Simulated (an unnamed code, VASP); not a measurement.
# SnSe2 in two plane-wave programs, part 2 of 2

Wanted: the spread between two codes on one cell, functional and k mesh. The cell is taken from a series of runs on this material, whose earlier steps may have relaxed, scaled, displaced or heated it; both programs get it as it stands.

VASP 6.6.1 and the unnamed code.

So far: The starting structure; VASP: zone-centre phonons, PBE, pair 1.

### Step 3. The unnamed code: zone-centre phonons, PBE, pair 1

Level of this step: the unnamed code beside VASP: Kohn-Sham DFT, plane waves, PBE (unnamed code).

The unnamed code runs on its PAW soft_1 files.

The same cell, functional, mesh and smearing now go to the unnamed code, which takes its cutoff from its data sets.

input.yaml reads:

```yaml
crystal:
  lattice:
    - [3.7183109932, 0.0, 0.0]
    - [-1.8591554966, 3.2201517793, 0.0]
    - [0.0, 0.0, 30.46]
  atoms:
    - { symbol: Sn, position: [0.3333333333, 0.6666666667, 0.3282994091] }
    - { symbol: Se, position: [0.6666666667, 0.3333333333, 0.3852874605] }
    - { symbol: Se, position: [0.6666666667, 0.3333333333, 0.2713113576] }
  periodic: [true, true, false]
kpoints:
  mp_grid: { grid: [12, 12, 1] }
hamiltonian:
  xc: pbe
  pseudopotentials: { kind: paw, paw: { folder: soft_1 } }
scf:
  occupations: { method: gaussian, width: 0.1 }
output:
  eigenvalues: true
phonons:
  method: dfpt
```

On the command line:

```
$ dft run input.yaml --threads 4 --pin off --max-ram 16384MiB --backend cpu --events-out ev --progress --plain --runs-dir out
```

Numbers of over 12 decimals in the logs are rounded to 6 here.

The log of the run:

```text
Warning: crystal.symmetry: narrowed to the stabiliser of the run's FFT grids — unitary ops 12 → 6. A phonons.method: dfpt run fills in the rows of the dynamical matrix that it does not solve by its symmetry operations, which is exact only for operations that map its FFT grids onto themselves: filled in by any other, the frequencies could depend on the order in which like atoms are typed, or, by more than the grids' own error, on where the crystal sits among the grids' points. Excluded: 6 operations. The run can therefore solve more perturbations, solve them on more k-points, or both, and cost more. [rest of the remark cut]
Engine: dft, aarch64-unknown-linux-gnu
Pseudopotentials: kind: paw
Pseudopotential: Sn, paw, valence charge 14, recommended cutoff 420 eV (normal), soft_1/Sn.paw
Pseudopotential: Se, paw, valence charge 16, recommended cutoff 420 eV (normal), soft_1/Se.paw
Functional definition: PBE
  parameter kappa = 0.804
  parameter beta = 0.066725
  exchange = pbe_x(kappa = kappa, mu = beta*pi^2/3)
  correlation = pbe_c(beta = beta)
Crystal: 3 atoms, lattice volume = 364.714 Å³
Basis set: ecut = 420 eV, 7169 PW (Γ), exchange–correlation on 50×50×432 points (8 copies of the dense FFT grid, shifted against one another)
Bands: 28, of which v1, the nominal top of the filled ones, is band 23 counted from 1 (22 counted from 0)
Symmetry: 12 space group operations
k-points: 43 of 144 (irreducible under 2 space group operations, time reversal used)
Non-local potential: Sn, projectors of the file, l = 0: 2, l = 1: 2, l = 2: 2, l = 3: 1
Non-local potential: Se, projectors of the file, l = 0: 2, l = 1: 2, l = 2: 3, l = 3: 1
PAW form: soft (Blöchl's): semilocal exchange-correlation on the pseudo side does not see the compensation charge
PAW one-centre angular grid: Sn, 590 points (default); XC on 64 Gauss nodes
PAW one-centre angular grid: Se, 590 points (default); XC on 64 Gauss nodes
Initial density: superposition of atomic densities (neutral atoms: chi_scale 0, normalization atom)
Initial wavefunctions: pseudopotential atomic-orbital guess
Functional: x = pbe(κ = 0.804, μ = 0.219515), c = pbe(β = 0.066725)
iter 1 solved again at ethr=2.86e-3 eV; its pass at ethr=3.10e-3 eV (dr2=1.31e0 eV) is discarded
SCF iter   1: F=—  HF=-16963.036335 eV  |F-HF|=—  |Δ(HF+E_count)|=         —  Δρ=1.43e-2  dr2=1.33e0  ethr=2.86e-3  ⟨swp⟩=1.0  Hψ=9371  notcnv=0
preconditioner: auto → Resta (q_TF=auto, 1.932 Å⁻¹)  ε∞=1.6  [insulator: Δε(μ)=0.271 eV  Ē_g=9.703 eV  σ=0.100 eV  W_gap=0.94  n_scr=18 (ndim 8)  ℏωp=7.8 eV  f_vac=0.760  D(μ)=0.07/eV (n_scr^D=0)  ε∞_Penn≈1.6  vacuum switching on, ρ_ref=6.8e-3 e/Å³]
SCF iter   2: F=—  HF=-16962.704783 eV  |F-HF|=—  |Δ(HF+E_count)|=   3.32e-1  Δρ=6.08e-3  dr2=2.13e-1  ethr=2.86e-3  ⟨swp⟩=4.0  Hψ=2277  notcnv=0
preconditioner: auto → LDOS  [metal: Δε(μ)=0.061 eV  Ē_g=9.441 eV  σ=0.100 eV  W_gap=0.33  n_scr=18 (ndim 8)  ℏωp=7.8 eV  f_vac=0.762  D(μ)=0.92/eV (n_scr^D=6)  β→1.0]
SCF iter   3: F=—  HF=-16962.682529 eV  |F-HF|=—  |Δ(HF+E_count)|=   2.23e-2  Δρ=2.71e-3  dr2=8.26e-2  ethr=4.64e-4  ⟨swp⟩=4.2  Hψ=3192  notcnv=0  defer=34
SCF iter   4: F=—  HF=-16962.666933 eV  |F-HF|=—  |Δ(HF+E_count)|=   1.56e-2  Δρ=7.02e-4  dr2=3.94e-3  ethr=1.80e-4  ⟨swp⟩=3.0  Hψ=1845  notcnv=0  defer=34
SCF iter   5: F=—  HF=-16962.666444 eV  |F-HF|=—  |Δ(HF+E_count)|=   4.89e-4  Δρ=1.53e-4  dr2=5.12e-5  ethr=8.57e-6  ⟨swp⟩=3.1  Hψ=1932  notcnv=0  defer=34
SCF iter   6: F=—  HF=-16962.666471 eV  |F-HF|=—  |Δ(HF+E_count)|=   2.62e-5  Δρ=5.00e-5  dr2=7.72e-6  ethr=1.11e-7  ⟨swp⟩=3.5  Hψ=2690  notcnv=0  defer=34
SCF iter   7: F=—  HF=-16962.666480 eV  |F-HF|=—  |Δ(HF+E_count)|=   9.02e-6  Δρ=5.86e-6  dr2=9.80e-8  ethr=1.68e-8  ⟨swp⟩=3.6  Hψ=2404  notcnv=0  defer=34
SCF iter   8: F=—  HF=-16962.666522 eV  |F-HF|=—  |Δ(HF+E_count)|=   4.20e-5  Δρ=1.38e-6  dr2=5.69e-9  ethr=2.13e-10  ⟨swp⟩=3.0  Hψ=2058  notcnv=0  defer=34
SCF iter   9: F=—  HF=-16962.666522 eV  |F-HF|=—  |Δ(HF+E_count)|=   1.58e-8  Δρ=1.76e-7  dr2=1.31e-10  ethr=1.24e-11  ⟨swp⟩=3.3  Hψ=2102  notcnv=0  defer=34
SCF iter  10: F=-16962.666522 eV  HF=-16962.666522 eV  |F-HF|=1.82e-11  |Δ(HF+E_count)|=  4.07e-10  Δρ=4.42e-8  dr2=5.82e-12  ethr=1.00e-12  ⟨swp⟩=19.4  Hψ=8983  notcnv=0
SCF 1 converged in 10 iterations: F = -16962.666522 eV  dr2 = 5.82e-12
  greatest PAW one-centre occupation: 1.000 electrons in one spin orbital (limit 2), on the Se atom at site 2 (counted from 0), in its partial waves of l = 2
DFPT response loops at Γ: preconditioner auto → none (partly filled bands, converged f_vac=0.764); β = 0.50; Broyden in place of MSR1
SCF converged after 10 iterations
Free energy (F): -16962.666522 eV
Harris-Foulkes:  -16962.666522 eV  (|F-HF|=1.82e-11)
Internal energy: -16962.662255 eV  (E = F + TS)
E sigma→0 (E₀):  -16962.664388 eV
Entropy (-TS):   -0.004267 eV (-1.422 meV/atom)
Fermi energy:    -5.487035 eV
--- Per-component energies (eV) ---
  E_band       = -1501.812274
  E_kinetic    = 389.363288
  E_local      = -100068.765763  (includes V_loc(G=0)·N_el)
  E_nonlocal   = -563.601156
  E_hartree    = 49851.790095
  E_xc         = -294.937532
  E_vxc        = -259.583124  (∫ρ·V_xc dr)
  E_paw        = -8631.508526  (= ΣΔE_a)
  E_vpaw       = -702.805216  (= ΣTr[D̂ρ^β])
  E_aug_tail   = -0.000442  (compensation charges beyond the density's cutoff)
  E_ewald      = 42354.997781
  E_smearing   = -0.004267  (= −TS)
  E_closure    = -0.000000  (closes the sum)
  Σ components = -16962.666522   (vs F -16962.666522, Δ=0.00e0)
--- Band table (eV; the first three rows and the last of 43) ---
  k-point 0: bands = [... 19 lower, -6.2412, -6.2412, -5.4693, -5.4693, -4.8615, -1.7836 (-1.7836°), -1.2436, -1.2436, ... 1 higher]
  k-point 1: bands = [... 19 lower, -6.9368, -6.3872, -5.9137, -5.5305, -4.3903, -1.6023 (-1.6023°), -1.3699 (-1.3699°), -1.0918, ... 1 higher]
  k-point 2: bands = [... 19 lower, -7.5464, -6.7390, -6.6739, -5.6894, -4.0555, -2.1542, -0.7846 (-0.7846°), -0.7109, ... 1 higher]
  k-point 42: bands = [... 19 lower, -9.2943, -9.1056, -7.3871, -6.1738, -4.6241, -2.7980, -0.4920, 0.0093, ... 1 higher]
  ° read free of the cell's end (the report's vacuum.weakly_bound_levels)
--- Phonons (Γ-DFPT): 6 representative perturbations + reference, on 43 of 144 k-points (Σ response iterations 27) ---
  ASR residual: 6.723e-5 → 0.000e0 eV/Å²; symmetrization residual: 4.311e-5 eV/Å²
  The last average, over the group as it would stand without the narrowing to the FFT grids, took up to 8.636e-6 eV/Å² of the zone centre's force constants
  ASR residual per site (eV/Å²): 6.72e-5 1.89e-5 1.53e-5
  Γ frequencies (cm⁻¹): -76.05 -76.05 0.00 0.00 0.00 136.48 136.48 197.45 234.37
  non-analytic LO–TO correction: not included (Born effective charges unavailable; polar crystals: no LO–TO splitting at Γ)
```

Run time: 1.9 min. Hardware: 4 threads of Arm Neoverse V1, shared host; peak memory 1.8 GiB.

In the SCF lines HF is the Harris–Foulkes energy and dr2 the Hartree energy of the density residual, in eV; the loop may stop once dr2 is under the threshold and the program's other checks hold. Hψ counts applications of the Hamiltonian.

### Step 4. Comparison

Known differences besides the potentials themselves: the unnamed code cuts the interaction across the vacuum, VASP repeats the sheet with a dipole correction (LDIPOL); the data sets hold 46 valence electrons in the unnamed code (on its PAW soft_1 files) and 26 in VASP; the cutoff is 420 eV in the unnamed code and 500 eV in VASP. Total energies have different zeros and are not compared.

Compared:

```csv
quantity,unnamed code,VASP,difference
frequency 3 of the sorted lists (cm⁻¹),0.0,-45.4,+45.4
```

That frequency is where the two lists differ most. Here are all the zone-centre modes by rising frequency (cm⁻¹; imaginary ones negative). Three are rigid translations and should lie at zero:

```csv
program,modes
unnamed code,"-76.0, -76.0, 0.0, 0.0, 0.0, 136.5, 136.5, 197.4, 234.4"
VASP,"-76.3, -76.3, -45.4, 0.0, 0.0, 136.8, 136.8, 198.1, 229.7"
```

Not compared: the zone-centre modes one by one (VASP has an acoustic mode far from zero). Where the cell holds vacuum, a pressure given here is an average over it and none of the material.

### Step 5. VASP: zone-centre phonons, PBE, pair 2

Second derivatives magnify differences that forces hide, and they need a tight electronic threshold.

INCAR reads:

```
SYSTEM = SnSe2
PREC = Accurate
ENCUT = 500
EDIFF = 1E-08
NELM = 120
ISMEAR = 0
SIGMA = 0.1
LREAL = .FALSE.
ALGO = Normal
GGA = PE
NBANDS = 19
LORBIT = 11
LWAVE = .FALSE.
LCHARG = .FALSE.
ISIF = 2
LDIPOL = .TRUE.
IDIPOL = 3
DIPOL = 0.5 0.5 0.328
LVHAR = .TRUE.
IBRION = 8
LASPH = .TRUE.
GGA_COMPAT = .FALSE.
NELMDL = -8
KPAR = 2
```

POSCAR reads:

```
SnSe2
1.0
    3.6803690443      0.0000000000      0.0000000000
   -1.8401845221      3.2858691626      0.0000000000
    0.0000000000      0.0000000000     30.4600000000
Sn Se
1 2
Direct
    0.3347220502      0.6694441005      0.3282994091
    0.6659723082      0.3319446164      0.3852152288
    0.6659723082      0.3319446164      0.2713835894
```

KPOINTS reads:

```
Automatic mesh
0
Gamma
12 12 1
0 0 0
```

Potentials, in the order of the species: Sn_d and Se (PBE family, release 64).

On the command line:

```
$ mpirun -np 2 vasp_std
```

The log of the run:

```text
[... set-up lines as in an earlier step ...]
 entering main loop
       N       E                     dE             d eps       ncg     rms          rms(c)
DAV:   1     0.174634950583E+03    0.17463E+03   -0.10305E+04  1970   0.993E+02
DAV:   2     0.908622025085E+01   -0.16555E+03   -0.16103E+03  2224   0.216E+02
DAV:   3    -0.108381186901E+02   -0.19924E+02   -0.19730E+02  2043   0.867E+01
DAV:   4    -0.114025171975E+02   -0.56440E+00   -0.56324E+00  2223   0.175E+01
[...]
DAV:  26    -0.110509466180E+02   -0.13430E-06    0.52911E-10  1743   0.103E-04    0.611E-05
DAV:  27    -0.110509466803E+02   -0.62310E-07    0.10974E-09  1551   0.666E-05    0.426E-05
DAV:  28    -0.110509466875E+02   -0.72000E-08    0.17094E-09  1561   0.287E-05
   1 F= -.11050947E+02 E0= -.11049034E+02  d E =-.382615E-02
 Linear response reoptimize wavefunctions to high precision
DAV:   1    -0.110509466925E+02   -0.49708E-08    0.17215E-09  1626   0.211E-05
DAV:   2    -0.110509466925E+02   -0.41837E-10    0.17397E-09  1271   0.876E-06
[...]
RMM:  12    -0.786903008903E-01   -0.57566E-07    0.21378E-08  3334   0.272E-05    0.334E-06
RMM:  13    -0.786903143875E-01   -0.13497E-07    0.41283E-08  3611   0.114E-05    0.271E-06
RMM:  14    -0.786903060249E-01    0.83626E-08    0.82024E-09  3149   0.207E-05    0.111E-06
 first order change of Fermi-energy  -0.36891E-01
 force on displaced ion       2 direction 2 :  -0.000  -0.173   0.029
 Linear response progress:
  Degree of freedom:   6/  6
       N       E                     dE             d eps       ncg     rms          rms(c)
RMM:   1    -0.135393043475E+00   -0.13539E+00    0.63898E-03  3905   0.176E+00
RMM:   2    -0.112222206653E+00    0.23171E-01   -0.13271E-02  3277   0.577E-01    0.202E-01
RMM:   3    -0.110137164124E+00    0.20850E-02   -0.73616E-03  3178   0.305E-01    0.163E-01
RMM:   4    -0.108587941206E+00    0.15492E-02   -0.87235E-04  2936   0.125E-01    0.443E-02
[...]
RMM:  22    -0.108983593591E+00   -0.50297E-07    0.79089E-09  2758   0.278E-06    0.286E-07
RMM:  23    -0.108983630825E+00   -0.37235E-07    0.28258E-09  2668   0.264E-06    0.156E-07
RMM:  24    -0.108983636516E+00   -0.56911E-08    0.31468E-09  1661   0.106E-06    0.741E-08
 first order change of Fermi-energy   0.30940E+00
 force on displaced ion       2 direction 3 :   0.000   0.007 -10.268
 Linear response finished
```

OUTCAR, selected parts (step 5):

```text
  Total        1.7126122      0.5278471      0.0432502      0.0000000      0.0000000      0.0000000
  in kB        7.4490019      2.2958694      0.1881167      0.0000000      0.0000000      0.0000000
  external PRESSURE =       3.3109960 kB  Pullay stress =       0.0000000 kB

 POSITION                                       TOTAL-FORCE (eV/Angst)
 -----------------------------------------------------------------------------------
     -0.00000      2.19971     10.00000         0.000000      0.000485      0.000000
      1.84018      1.09073     11.73366        -0.000000     -0.000242      0.016265
      1.84018      1.09073      8.26634        -0.000000     -0.000242     -0.016265
 -----------------------------------------------------------------------------------
    total drift:                                0.000000     -0.000560      0.000100

[... 2 further parts left out ...]
```

### Step 6. The unnamed code: zone-centre phonons, PBE, pair 2

The same cell, functional, mesh and smearing now go to the unnamed code, which takes its cutoff from its data sets.

The cell is taken from a series of runs on this material, whose earlier steps may have relaxed, scaled, displaced or heated it; both programs get it as it stands.

input.yaml, the sections that differ from step 3:

```yaml
crystal:
  lattice:
    - [3.6803690443, 0.0, 0.0]
    - [-1.8401845221, 3.2858691626, 0.0]
    - [0.0, 0.0, 30.46]
  atoms:
    - { symbol: Sn, position: [0.3347220502, 0.6694441005, 0.3282994091] }
    - { symbol: Se, position: [0.6659723082, 0.3319446164, 0.3852152288] }
    - { symbol: Se, position: [0.6659723082, 0.3319446164, 0.2713835894] }
  periodic: [true, true, false]
# kpoints, hamiltonian, scf, output, phonons: as in step 3
```

On the command line:

```
$ dft run input.yaml --threads 4 --pin off --max-ram 16384MiB --backend cpu --events-out ev --progress --plain --runs-dir out
```

The log of the run:

```text
[...]
Crystal: 3 atoms, lattice volume = 368.359 Å³
Basis set: ecut = 420 eV, 7229 PW (Γ), exchange–correlation on 54×54×432 points (8 copies of the dense FFT grid, shifted against one another)
Bands: 28, of which v1, the nominal top of the filled ones, is band 23 counted from 1 (22 counted from 0)
Symmetry: 4 space group operations
[...]
k-point 42: bands = [... 19 lower, -9.3081, -9.0757, -7.3742, -6.1477, -4.6998, -2.8289, -0.6974, -0.1510, ... 1 higher]
  ° read free of the cell's end (the report's vacuum.weakly_bound_levels)
[...]
ASR residual: 1.423e-4 → 0.000e0 eV/Å²; symmetrization residual: 2.941e-5 eV/Å²
[...]
ASR residual per site (eV/Å²): 1.42e-4 4.82e-5 3.48e-5
  Γ frequencies (cm⁻¹): -80.11 -75.50 0.00 0.00 0.00 133.16 136.49 197.77 231.48
[...]
[key lines of the parts left out:]
SCF converged after 11 iterations
Free energy (F): -16962.670328 eV
Fermi energy:    -5.517699 eV
```

Wall time 2.5 min (4 threads of Arm Neoverse V1, shared host); peak memory 1.8 GiB.

### Step 7. Differences

What differs besides the data sets and the points named for the pairs above, as far as they apply: the data sets hold 46 valence electrons in the unnamed code (on its PAW soft_1 files) and 26 in VASP. Total energies have different zeros and are not compared.

Compared:

```csv
quantity,unnamed code,VASP,difference
frequency 3 of the sorted lists (cm⁻¹),0.0,-45.6,+45.6
```

That frequency is where the two lists differ most. Here are all the zone-centre modes by rising frequency (cm⁻¹; imaginary ones negative). Three are rigid translations and should lie at zero:

```csv
program,modes
unnamed code,"-80.1, -75.5, 0.0, 0.0, 0.0, 133.2, 136.5, 197.8, 231.5"
VASP,"-80.3, -75.7, -45.6, -0.2, 0.0, 133.6, 136.7, 198.3, 226.8"
```

Not compared: the zone-centre modes one by one (VASP has an acoustic mode far from zero). Where the cell holds vacuum, a pressure given here is an average over it and none of the material.

### Step 8. Summary of results

* difference in frequency 3 of the sorted lists (zone-centre phonons, PBE, pair 1): 45 cm⁻¹
* difference in frequency 3 of the sorted lists (zone-centre phonons, PBE, pair 2): 46 cm⁻¹

**Reading.** The difference in frequency 3 of the sorted lists is 45 cm⁻¹ (zone-centre phonons, PBE, pair 1). The data sets hold unlike numbers of valence electrons (46 in the unnamed code and 26 in VASP), so part of the differences may come from the potentials. What causes the difference of the zone-centre phonons, PBE, pair 1 pair stays open here. What causes the difference of the zone-centre phonons, PBE, pair 2 pair stays open here. How closely two codes agree says nothing of how well the functional describes the real material.

### Rerun: the dipole correction in a response run

The input of VASP's phonon run in step 5 combines linear response (IBRION = 8) with the dipole correction (LDIPOL). VASP doesn't warn of that, but in this version the combination can spoil the modes that move atoms along the normal. The modes show it: a free slab can be moved in any direction at no cost, so three of them must be zero, yet only two lie within 10 cm⁻¹ of zero.

The rerun leaves the dipole correction out. Changes to INCAR:

```diff
-LDIPOL = .TRUE.
-IDIPOL = 3
-DIPOL = 0.5 0.5 0.328
-LVHAR = .TRUE.
-KPAR = 2
+KPAR = 8
```

KPAR shares the k points among the ranks. The runs side by side:

| run | LDIPOL |
| --- | --- |
| first run | on |
| rerun | off |
| finite displacements | on |

The modes in cm⁻¹, with imaginary ones negative and each column sorted, so that a row need not be the same vibration throughout:

| no. | first run | rerun | finite displacements | unnamed code, unchanged |
| --- | --- | --- | --- | --- |
| 1 | -80.3 | -80.3 | -80.4 | -80.1 |
| 2 | -75.7 | -75.7 | -75.9 | -75.5 |
| 3 | -45.6 | -0.2 | 0.0 | 0.0 |
| 4 | -0.2 | 0.0 | 0.0 | 0.0 |
| 5 | 0.0 | 0.0 | 0.0 | 0.0 |
| 6 | 133.6 | 133.6 | 133.5 | 133.2 |
| 7 | 136.7 | 136.7 | 136.7 | 136.5 |
| 8 | 198.3 | 198.2 | 198.1 | 197.8 |
| 9 | 226.8 | 231.8 | 232.1 | 231.5 |

Finite displacements (IBRION = 6) are an independent check, and do work with the dipole correction. Row by row, the rerun and that check differ by at most 0.4 cm⁻¹. The first run was on 2 MPI ranks of Intel Xeon Platinum 8488C (Sapphire Rapids), shared host. The new runs used another build of VASP 6.6.1, on 8 MPI ranks of AMD EPYC (Zen 4) in a virtual machine, shared host.

Other runs of this study shared this setting, and were rerun too (modes are numbered from the lowest):

| run | quantity | first | rerun |
| --- | --- | --- | --- |
| PBE phonon run, first cell vector 3.718 Å | mode 3 (cm⁻¹) | -45.4 | 0.0 |
|  | mode 9 (cm⁻¹) | 229.7 | 234.9 |

Row by row, the first run and the rerun differ most at no. 3 (-45.6 against -0.2 cm⁻¹) and no. 9 (226.8 against 231.8 cm⁻¹). Row by row, the rerun and the unnamed code differ by at most 0.5 cm⁻¹. These values supersede the first ones. Other numbers and conclusions above still rest on the first settings, and may be off too.

[Lines on the potential files, build, host, timing and source positions are cut from VASP's logs without a mark.]

[Logs are printed without paths, hosts, clocks, repeated set-up lines and the standing remarks that a program may print on its own settings, such as how far it seeks lower states.]

[Hosts, paths, dates, database ids (printed as entryN), source tags and the programs' standing remarks are cut or masked in the printed files.]

[VASP runs that did not converge can be left out without a line of their own.]
